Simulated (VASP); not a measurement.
# C (R-3m): band edges, masses and strain, part 4 of 7

The runs below take C at its given cell and follow the band edges through several levels. The start is a cell from a database of measured crystal structures.

VASP 6.6.1, plane waves and PAW; the level of theory is named at each step.

So far, least gap on mesh and path (eV): step 3 (bands on a dense mesh) 0.0547; step 5 (k-mesh 14×14×14, points per path segment 16) 0.143; step 7 (k-mesh 14×14×14, points per path segment 16, strain hydrostatic …) 0.152.

The database entry behind the starting cell is an old determination (1942), so it need not match the best structure at ambient conditions.

## Step 11: Bands of the strained cell, strain along x -0.5 %

Level of this step: PBEsol; plane waves and PAW (C) (VASP).

INCAR

```
SYSTEM = C
PREC = Accurate
ENCUT = 520
EDIFF = 1E-06
NELM = 100
ISMEAR = 0
SIGMA = 0.02
LREAL = .FALSE.
ALGO = Normal
GGA = PS
NBANDS = 16
LORBIT = 11
LWAVE = .FALSE.
LCHARG = .FALSE.
KPAR = 4
ISIF = 2
```

POSCAR

```
C
1.0
    1.2218887217      0.7090027960      3.3470110000
   -1.2218887217      0.7090027960      3.3470110000
    0.0000000000     -1.4180055920      3.3470110000
C
2
Direct
    0.8335253453      0.8335253453      0.8330825552
    0.1664746547      0.1664746547      0.1669174448
```

KPOINTS

```
Automatic mesh
0
Gamma
14 14 14
0 0 0
```

KPOINTS_OPT

```
Line mode
16
Line-mode
Reciprocal
  0.00000000   0.00000000   0.00000000 GAMMA
  0.50000000   0.50000000   1.00000000 Y

  0.50000000   0.50000000   1.00000000 Y
  0.69658176   0.69658176   1.10683648 F

  0.69658176   0.69658176   1.10683648 F
  0.00000000   0.00000000   0.50000000 L

  0.00000000   0.00000000   0.50000000 L
  0.19711461  -0.19711461   0.50000000 I

 -0.19711461  -0.80288539  -0.50000000 I1
 -0.50000000  -0.50000000  -0.50000000 Z

 -0.50000000  -0.50000000  -0.50000000 Z
 -0.69658176  -0.69658176  -0.10683648 F1

  0.50000000   0.50000000   1.00000000 Y
  0.60826454   0.39173546   1.00000000 X1

  0.39173546  -0.39173546   0.00000000 X
  0.00000000   0.00000000   0.00000000 GAMMA

  0.00000000   0.00000000   0.00000000 GAMMA
  0.50000000   0.00000000   0.50000000 N

  0.00000000  -0.50000000   0.00000000 M
  0.00000000   0.00000000   0.00000000 GAMMA
```

Potentials, in the order of the species: C (PBE family, release 64).

Run with:

```console
mpirun -np 4 vasp_std
```

The log of the run:

```text
[... set-up lines as in an earlier step ...]
 entering main loop
       N       E                     dE             d eps       ncg     rms          rms(c)
DAV:   1     0.569587609983E+01    0.56959E+01   -0.41774E+03 24256   0.455E+02
DAV:   2    -0.200376182661E+02   -0.25733E+02   -0.24749E+02 32568   0.111E+02
DAV:   3    -0.205123675498E+02   -0.47475E+00   -0.47443E+00 26760   0.118E+01
DAV:   4    -0.205133750516E+02   -0.10075E-02   -0.10075E-02 31504   0.688E-01
[...]
DAV:   9    -0.192787434579E+02    0.57798E-03   -0.10646E-03 28768   0.151E-01    0.451E-02
DAV:  10    -0.192787915331E+02   -0.48075E-04   -0.78397E-05 29800   0.485E-02    0.178E-02
DAV:  11    -0.192787922862E+02   -0.75312E-06   -0.20025E-06 29920   0.613E-03
   1 F= -.19278792E+02 E0= -.19278792E+02  d E =-.476092E-34
 Start KPOINTS_OPT (optional k-point list driver)
k-point batch [1-160\160]
       N       E                     dE             ncg
DAV:   1     0.362993580930E+04   -0.52805E+05     5176
DAV:   2    -0.382470974400E+03   -0.40124E+04     6928
DAV:   3    -0.459101688020E+03   -0.76631E+02     5640
DAV:   4    -0.459229630938E+03   -0.12794E+00     6672
DAV:   5    -0.459229906558E+03   -0.27562E-03     5632
DAV:   6    -0.459229907270E+03   -0.71185E-06     5656
```

The job ended after 83 s (4 MPI ranks of AMD EPYC 7R43, shared host; peak memory 1.3 GiB).

Parts of OUTCAR (step 11):

```text
  Total        0.8667376      0.3842658      0.1522086      0.0000000      0.0002407      0.0000000
  in kB       79.8197246     35.3878661     14.0172134      0.0000000      0.0221640      0.0000000
  external PRESSURE =      43.0749347 kB  Pullay stress =       0.0000000 kB

 POSITION                                       TOTAL-FORCE (eV/Angst)
 -----------------------------------------------------------------------------------
      0.00000      0.00063      8.36797         0.000000     -0.000006     -0.000793
      0.00000     -0.00063      1.67306         0.000000      0.000006      0.000793
 -----------------------------------------------------------------------------------
    total drift:                               -0.000000     -0.000000      0.000000

  FREE ENERGIE OF THE ION-ELECTRON SYSTEM (eV)
  ---------------------------------------------------
  free  energy   TOTEN  =       -19.2787922862 eV

  energy  without entropy=      -19.2787922862  energy(sigma->0) =      -19.27879229

[... 1 part as in an earlier step ...]

[... 2 further parts left out ...]
[key lines of the parts left out:]
E-fermi :   4.6333
```

Within 0.02 Å the cell has space group R-3m; at a tight tolerance a small distortion makes it C2/m. The path was typed for another setting of this lattice: F, F1, X, X1 and Y lie outside the first zone, so these labels don't mark the standard points and true extrema may be missed.

Electronic bands along the path, in eV, zero at the valence-band top; v1 is the highest filled band, c1 the lowest empty one:

```
          point      v3      v2     v1    c1     c2
              Γ   -6.65   -2.94  -2.88  4.03   8.48
0.53 of the way   -7.89   -6.32  -5.09  7.28   8.29
              Y  -13.25   -6.34  -2.77  1.27   7.52
0.47 of the way  -12.62   -6.30  -2.85  1.55   7.56
              F  -11.51   -6.14  -3.08  2.46   7.70
0.47 of the way  -12.60   -6.28  -3.31  2.16   7.62
              L  -13.34   -6.29  -2.03  2.02   7.93
0.47 of the way  -12.82   -8.45  -1.30  1.53  10.94
              I  -11.94  -10.35  -1.41  1.28  10.53
     jump to I1  -11.94  -10.35  -1.41  1.28  10.53
0.53 of the way   -6.93   -6.76  -5.60  7.89   9.54
              Z   -8.68   -2.96  -2.90  8.43   8.50
0.53 of the way   -9.16   -5.86  -5.54  5.78   8.01
             F1  -11.51   -6.14  -3.08  2.46   7.70
      jump to Y  -13.25   -6.34  -2.77  1.27   7.52
0.47 of the way  -13.09   -7.12  -2.55  1.28   8.55
             X1  -12.58   -9.18  -1.74  1.15  11.24
      jump to X  -12.58   -9.18  -1.74  1.15  11.24
0.53 of the way   -8.24   -6.89  -3.99  5.53   6.99
              Γ   -6.65   -2.94  -2.88  4.03   8.48
0.53 of the way   -7.73   -5.35  -5.19  6.54   7.43
              N  -13.25   -6.44  -2.72  1.29   7.33
      jump to M  -13.34   -6.38  -1.98  2.03   7.74
0.47 of the way   -7.78   -5.15  -4.92  6.40   6.96
              Γ   -6.65   -2.94  -2.88  4.03   8.48
```

The electronic bands as a text plot (rows in eV, shown from -8.0 to 6.1 only; labels by their first letter):

```
    5.8 |                     +       +         ++
    5.2 | +   +                                       +       +
    4.6 |                                         +  +  +      +
    4.1 |+                                     +   ++       +   +
    3.5 |      +             +
    2.9 |                              +                 + +
    2.3 |         ++++++                 +    +
    1.7 |       ++      ++  +           +                 +
    1.1 |                 +               +++
    0.5 |                  +                 +
   -0.1 |                                    *
   -0.7 |                 **
   -1.2 |                *                  *
   -1.8 |              **                  *  *
   -2.4 |             *     *           * *                *
   -3.0 |*      **** *           ***     *     *   **     *     *
   -3.6 | *         *        *   * *   *          *  *   *  *  *
   -4.2 |  *   *                *   *           * *   *       **
   -4.8 |   *                        *                  *    *
   -5.4 |  * **                **   * *          *    **     *
   -5.9 |     **  **          *       ** *        *   * **  * **
   -6.5 |*****  **  *****      *        *        * ***    **    *
   -7.1 |   *                 **     *    *     *
   -7.7 |    *           *      *   *          *       *     *
         Γ      Y F    L   I|I    Z     F|X|X       Γ    N|M    Γ
```

(Continued.)

[Lines on the potential files, build, host, timing and source positions are cut from VASP's logs without a mark.]

[Logs are printed without paths, hosts, clocks, repeated set-up lines and the standing remarks that a program may print on its own settings, such as how far it seeks lower states.]

[Hosts, paths, dates, database ids (printed as entryN), source tags and the programs' standing remarks are cut or masked in the printed files.]

[In band tables of VASP the shares of atoms and orbitals are scaled to a sum of 1 inside the atoms' spheres.]

[Gaps and slopes under strain along one axis are those of the sampled path and mesh points; where strain splits equal valleys, another of them can be the edge.]
